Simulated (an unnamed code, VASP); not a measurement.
# Cross-check of PbO2 between VASP and the unnamed code, part 2 of 2

Aim: how closely do two programs agree when they are given the same cell, functional and k mesh? The cell is taken from a series of runs on this material, whose earlier steps may have relaxed, scaled, displaced or heated it; both programs get it as it stands.

VASP 6.6.1 and the unnamed code.

So far: Starting point; VASP: zone-centre phonons, PBEsol.

**3. The unnamed code: zone-centre phonons, PBEsol**

Level of this step: the unnamed code beside VASP: Kohn-Sham DFT, plane waves, PBEsol (unnamed code).

The unnamed code runs on its PAW soft_1 files.

The same cell, functional, mesh and smearing now go to the unnamed code, which takes its cutoff from its data sets.

Input file input.yaml:

```yaml
crystal:
  lattice:
    - [3.2239736682, 0.0, 0.0]
    - [-1.6119868341, 2.7920430978, 0.0]
    - [0.0, 0.0, 28.7]
  atoms:
    - { symbol: Pb, position: [0.3333333333, 0.6666666667, 0.3484320557] }
    - { symbol: O, position: [0.6666666667, 0.3333333333, 0.3929693398] }
    - { symbol: O, position: [0.6666666667, 0.3333333333, 0.3038947717] }
  periodic: [true, true, false]
kpoints:
  mp_grid: { grid: [18, 18, 1] }
hamiltonian:
  xc: pbesol
  pseudopotentials: { kind: paw, paw: { folder: soft_1 }, xc_functional: pbe }
scf:
  occupations: { method: methfessel_paxton, width: 0.2 }
output:
  eigenvalues: true
phonons:
  method: dfpt
```

On the command line:

```sh
$ dft run input.yaml --threads 4 --pin off --max-ram 16384MiB --backend cpu --events-out ev --progress --plain --runs-dir out
```

Numbers of over 12 decimals in the logs are rounded to 6 here.

Log:

```text
Warning: crystal.symmetry: narrowed to the stabiliser of the run's FFT grids — unitary ops 12 → 6. A phonons.method: dfpt run fills in the rows of the dynamical matrix that it does not solve by its symmetry operations, which is exact only for operations that map its FFT grids onto themselves: filled in by any other, the frequencies could depend on the order in which like atoms are typed, or, by more than the grids' own error, on where the crystal sits among the grids' points. Excluded: 6 operations. The run can therefore solve more perturbations, solve them on more k-points, or both, and cost more. [rest of the remark cut]
Engine: dft, aarch64-unknown-linux-gnu
Pseudopotentials: kind: paw
Pseudopotential: Pb, paw, valence charge 14, recommended cutoff 420 eV (normal), soft_1/Pb.paw
Pseudopotential: O, paw, valence charge 6, recommended cutoff 420 eV (normal), soft_1/O.paw
Functional definition: PBEsol
  exchange = pbesol_x
  correlation = pbesol_c
Crystal: 3 atoms, lattice volume = 258.342 Å³
Basis set: ecut = 420 eV, 5159 PW (Γ), exchange–correlation on 48×48×384 points (8 copies of the dense FFT grid, shifted against one another)
Bands: 17, of which v1, the nominal top of the filled ones, is band 13 counted from 1 (12 counted from 0)
Symmetry: 12 space group operations
k-points: 91 of 324 (irreducible under 2 space group operations, time reversal used)
Non-local potential: Pb, projectors of the file, l = 0: 2, l = 1: 2, l = 2: 2, l = 3: 1
Non-local potential: O, projectors of the file, l = 0: 2, l = 1: 2, l = 2: 1
PAW form: soft (Blöchl's): semilocal exchange-correlation on the pseudo side does not see the compensation charge
PAW frozen core: Pb, regenerated for the run's functional, and the local potential with it (the file was generated under x = pbe(κ = 0.804, μ = 0.219515), c = pbe(β = 0.066725))
PAW frozen core: O, regenerated for the run's functional, and the local potential with it (the file was generated under x = pbe(κ = 0.804, μ = 0.219515), c = pbe(β = 0.066725))
PAW one-centre angular grid: Pb, 590 points (default); XC on 64 Gauss nodes
PAW one-centre angular grid: O, 110 points (default); XC on 64 Gauss nodes
Initial density: superposition of atomic densities (neutral atoms: chi_scale 0, normalization atom)
Initial wavefunctions: pseudopotential atomic-orbital guess
Functional: x = pbesol(κ = 0.804, μ = 0.123457), c = pbesol(β = 0.046)
SCF iter   1: F=—  HF=-12877.208863 eV  |F-HF|=—  |Δ(HF+E_count)|=         —  Δρ=5.23e-2  dr2=8.88e0  ethr=3.10e-3  ⟨swp⟩=11.4  Hψ=14396  notcnv=0
preconditioner: auto → none  [insulator: Δε(μ)=1.223 eV  Ē_g=16.044 eV  σ=0.200 eV  W_gap=1.00  n_scr=16 (ndim 8)  ℏωp=11.8 eV  f_vac=0.796  D(μ)=-0.00/eV (n_scr^D=0)  ε∞_Penn≈1.5]
SCF iter   2: F=—  HF=-12876.200621 eV  |F-HF|=—  |Δ(HF+E_count)|=    1.01e0  S|Δr|=    0.00e0  Δρ=4.79e-2  dr2=5.12e0  ethr=3.10e-3  ⟨swp⟩=6.8  Hψ=6717  notcnv=0  defer=6
preconditioner: auto → LDOS  [metal: Δε(μ)=0.116 eV  Ē_g=16.393 eV  σ=0.200 eV  W_gap=0.47  n_scr=16 (ndim 8)  ℏωp=11.8 eV  f_vac=0.804  D(μ)=2.34/eV (n_scr^D=10)  β→1.0]
SCF iter   3: F=—  HF=-12874.911388 eV  |F-HF|=—  |Δ(HF+E_count)|=    1.29e0  S|Δr|=    0.00e0  Δρ=5.03e-3  dr2=4.81e-2  ethr=3.10e-3  ⟨swp⟩=5.0  Hψ=5583  notcnv=0
SCF iter   4: F=—  HF=-12874.901911 eV  |F-HF|=—  |Δ(HF+E_count)|=   9.48e-3  S|Δr|=    0.00e0  Δρ=6.53e-4  dr2=1.31e-3  ethr=1.85e-4  ⟨swp⟩=3.1  Hψ=4076  notcnv=0
SCF iter   5: F=—  HF=-12874.902075 eV  |F-HF|=—  |Δ(HF+E_count)|=   1.63e-4  S|Δr|=    0.00e0  Δρ=1.72e-4  dr2=6.30e-5  ethr=5.05e-6  ⟨swp⟩=3.7  Hψ=3828  notcnv=0
SCF iter   6: F=—  HF=-12874.902195 eV  |F-HF|=—  |Δ(HF+E_count)|=   1.20e-4  S|Δr|=    0.00e0  Δρ=3.88e-5  dr2=3.02e-6  ethr=2.42e-7  ⟨swp⟩=3.5  Hψ=3487  notcnv=0
SCF iter   7: F=—  HF=-12874.902197 eV  |F-HF|=—  |Δ(HF+E_count)|=   1.48e-6  S|Δr|=    0.00e0  Δρ=1.55e-5  dr2=4.29e-7  ethr=1.16e-8  ⟨swp⟩=3.5  Hψ=4088  notcnv=0
SCF iter   8: F=—  HF=-12874.902200 eV  |F-HF|=—  |Δ(HF+E_count)|=   3.81e-6  S|Δr|=    0.00e0  Δρ=4.39e-6  dr2=4.00e-8  ethr=1.65e-9  ⟨swp⟩=2.9  Hψ=3343  notcnv=0
SCF iter   9: F=—  HF=-12874.902201 eV  |F-HF|=—  |Δ(HF+E_count)|=   2.29e-7  S|Δr|=    0.00e0  Δρ=5.17e-7  dr2=4.19e-10  ethr=1.54e-10  ⟨swp⟩=3.8  Hψ=3824  notcnv=0
SCF iter  10: F=-12874.902201 eV  HF=-12874.902201 eV  |F-HF|=1.64e-10  |Δ(HF+E_count)|=   1.69e-8  S|Δr|=    0.00e0  Δρ=6.42e-8  dr2=7.36e-12  ethr=1.00e-12  ⟨swp⟩=17.5  Hψ=18917  notcnv=0
SCF 1 converged in 10 iterations: F = -12874.902201 eV  dr2 = 7.36e-12
  greatest PAW one-centre occupation: 0.985 electrons in one spin orbital (limit 2), on the Pb atom at site 0 (counted from 0), in its partial waves of l = 2
DFPT response loops at Γ: preconditioner auto → none (partly filled bands, converged f_vac=0.808); β = 0.50; Broyden in place of MSR1
SCF converged after 10 iterations
Stability not checked: this state was not tested for a lower state beside it, because cold or Methfessel-Paxton smearing, or corrected tetrahedra, fill the levels in a way that the test cannot read (fill_not_monotonic; see scf.lower_state_search)
Free energy (F): -12874.902201 eV
Harris-Foulkes:  -12874.902201 eV  (|F-HF|=1.64e-10)
Internal energy: -12874.910547 eV  (E = F + TS)
E sigma→0 (E₀):  -12874.904287 eV
Entropy (-TS):   0.008346 eV (2.782 meV/atom)
Fermi energy:    -8.295045 eV
Step filling:    the computed levels leave a gap of 0.0713 eV = 0.4 smearing widths at the electron count; against every level under it full and every level over it empty, smearing changes F+E_penalty+E_count by +5.976 meV and its σ→0 estimate by +3.890 meV
--- Per-component energies (eV) ---
  E_band       = -471.777649
  E_kinetic    = 627.047453
  E_local      = -42517.577449  (includes V_loc(G=0)·N_el)
  E_nonlocal   = 418.499644
  E_hartree    = 20841.973214
  E_xc         = -339.844286
  E_vxc        = -312.742066  (∫ρ·V_xc dr)
  E_paw        = -10565.627461  (= ΣΔE_a)
  E_vpaw       = -370.953021  (= ΣTr[D̂ρ^β])
  E_aug_tail   = 0.001444  (compensation charges beyond the density's cutoff)
  E_ewald      = 18660.484148
  E_core_change = 0.132746  (= ΣΔE_core)
  E_smearing   = 0.008346  (= −TS)
  E_closure    = -0.000000  (closes the sum)
  Σ components = -12874.902201   (vs F -12874.902201, Δ=0.00e0)
--- Band table (eV; the first three rows and the last of 91) ---
  k-point 0: bands = [... 9 lower, -9.4636, -9.1131, -9.1131, -9.0456, -8.3296, -3.0833, -0.2940, -0.0628]
  k-point 1: bands = [... 9 lower, -9.5035, -9.2300, -9.1115, -9.0172, -8.1460, -2.9384, -0.2433, -0.0043]
  k-point 2: bands = [... 9 lower, -9.6180, -9.5159, -9.1073, -8.9647, -7.7673, -2.5419, -0.1054, 0.1708]
  k-point 90: bands = [... 9 lower, -11.2388, -11.0316, -9.4605, -8.4593, -5.7810, -3.2838, 0.6767, 0.9006]
--- Phonons (Γ-DFPT): 6 representative perturbations + reference, on 91 of 324 k-points (Σ response iterations 33) ---
  ASR residual: 5.275e-5 → 0.000e0 eV/Å²; symmetrization residual: 3.530e-5 eV/Å²
  The last average, over the group as it would stand without the narrowing to the FFT grids, took up to 1.392e-6 eV/Å² of the zone centre's force constants
  ASR residual per site (eV/Å²): 5.27e-5 4.70e-5 4.95e-5
  Γ frequencies (cm⁻¹): -68.17 -68.17 0.00 0.00 0.00 286.40 286.40 432.38 544.42
  non-analytic LO–TO correction: not included (Born effective charges unavailable; polar crystals: no LO–TO splitting at Γ)
```

Elapsed: 90 s, on 4 threads of Arm Neoverse V2, shared host; peak memory 1.5 GiB.

**4. Differences**

Known differences besides the potentials themselves: the unnamed code cuts the interaction across the vacuum, VASP repeats the sheet with a dipole correction (LDIPOL); the cutoff is 420 eV in the unnamed code and 600 eV in VASP; the unnamed code makes its cores anew for this functional, VASP keeps those of its PBE data sets. Total energies have different zeros and are not compared.

Both answers:

```tsv
quantity	unnamed code	VASP	difference
frequency 8 of the sorted lists (cm⁻¹)	432.4	377.3	+55.1
```

That frequency is where the two lists differ most. Here are all the zone-centre modes by rising frequency (cm⁻¹; imaginary ones negative). Three are rigid translations and should lie at zero:

```tsv
program	modes
unnamed code	-68.2, -68.2, 0.0, 0.0, 0.0, 286.4, 286.4, 432.4, 544.4
VASP	-68.8, -50.8, -50.8, 0.0, 0.0, 290.1, 290.1, 377.3, 543.5
```

Not compared: the zone-centre modes one by one (VASP has an acoustic mode far from zero). Our record labels this cell a metal in the unnamed code alone; each run is judged by its own test, so with a small gap or wide smearing the label says little about the levels. Where the cell holds vacuum, a pressure given here is an average over it and none of the material.

**5. Results**

- difference in frequency 8 of the sorted lists (zone-centre phonons, PBEsol): 55 cm⁻¹

In words: The difference in frequency 8 of the sorted lists is 55 cm⁻¹ (zone-centre phonons, PBEsol). What causes the difference of the zone-centre phonons, PBEsol pair stays open here. Such differences can come from data sets, numerical settings and the points named under the comparisons, not from the functional's error against experiment.

**A fault in the set-up: the dipole correction in a response run**

The run discussed here is shown in an earlier part, not in this one.

The input of VASP's phonon run of PbO2 at PBEsol combines linear response (IBRION = 8) with the dipole correction (LDIPOL). VASP doesn't warn of that, but in this version the combination can spoil the modes that move atoms along the normal. The modes show it: a free slab can be moved in any direction at no cost, so three of them must be zero, yet only two lie within 10 cm⁻¹ of zero.

The rerun leaves the dipole correction out. Changes to INCAR:

```diff
-LDIPOL = .TRUE.
-IDIPOL = 3
-DIPOL = 0.5 0.5 0.348
-LVHAR = .TRUE.
-KPAR = 2
+KPAR = 16
```

KPAR shares the k points among the ranks. The runs of the test:

| run | LDIPOL |
| --- | --- |
| first run | on |
| rerun | off |
| finite displacements | on |

The modes in cm⁻¹, with imaginary ones negative and each column sorted, so that a row need not be the same vibration throughout:

| no. | first run | rerun | finite displacements | unnamed code, unchanged |
| --- | --- | --- | --- | --- |
| 1 | -68.8 | -50.8 | -51.9 | -68.2 |
| 2 | -50.8 | -50.8 | -51.9 | -68.2 |
| 3 | -50.8 | -0.1 | 0.0 | 0.0 |
| 4 | 0.0 | 0.0 | 0.0 | 0.0 |
| 5 | 0.0 | 0.0 | 0.0 | 0.0 |
| 6 | 290.1 | 290.1 | 290.1 | 286.4 |
| 7 | 290.1 | 290.1 | 290.1 | 286.4 |
| 8 | 377.3 | 431.4 | 433.0 | 432.4 |
| 9 | 543.5 | 542.8 | 542.8 | 544.4 |

Finite displacements (IBRION = 6) are an independent check, and do work with the dipole correction. Row by row, the rerun and that check differ by at most 1.6 cm⁻¹. The first run was on 2 MPI ranks of Intel Xeon 6975P-C (Granite Rapids), shared host. The new runs used another build of VASP 6.6.1, on 16 MPI ranks of AMD EPYC (Zen 3) in a virtual machine, shared host.

Row by row, the first run and the rerun differ most at no. 1 (-68.8 against -50.8 cm⁻¹), no. 3 (-50.8 against -0.1 cm⁻¹) and no. 8 (377.3 against 431.4 cm⁻¹). Row by row, the rerun and the unnamed code differ most at no. 1 (-50.8 against -68.2 cm⁻¹) and no. 2 (-50.8 against -68.2 cm⁻¹). The new values replace the first ones. The other numbers above are still those of the first settings.

[Lines on the potential files, build, host, timing and source positions are cut from VASP's logs without a mark.]

[Logs are printed without paths, hosts, clocks, repeated set-up lines and the standing remarks that a program may print on its own settings, such as how far it seeks lower states.]

[Hosts, paths, dates, database ids (printed as entryN), source tags and the programs' standing remarks are cut or masked in the printed files.]

[VASP runs that did not converge can be left out without a line of their own.]
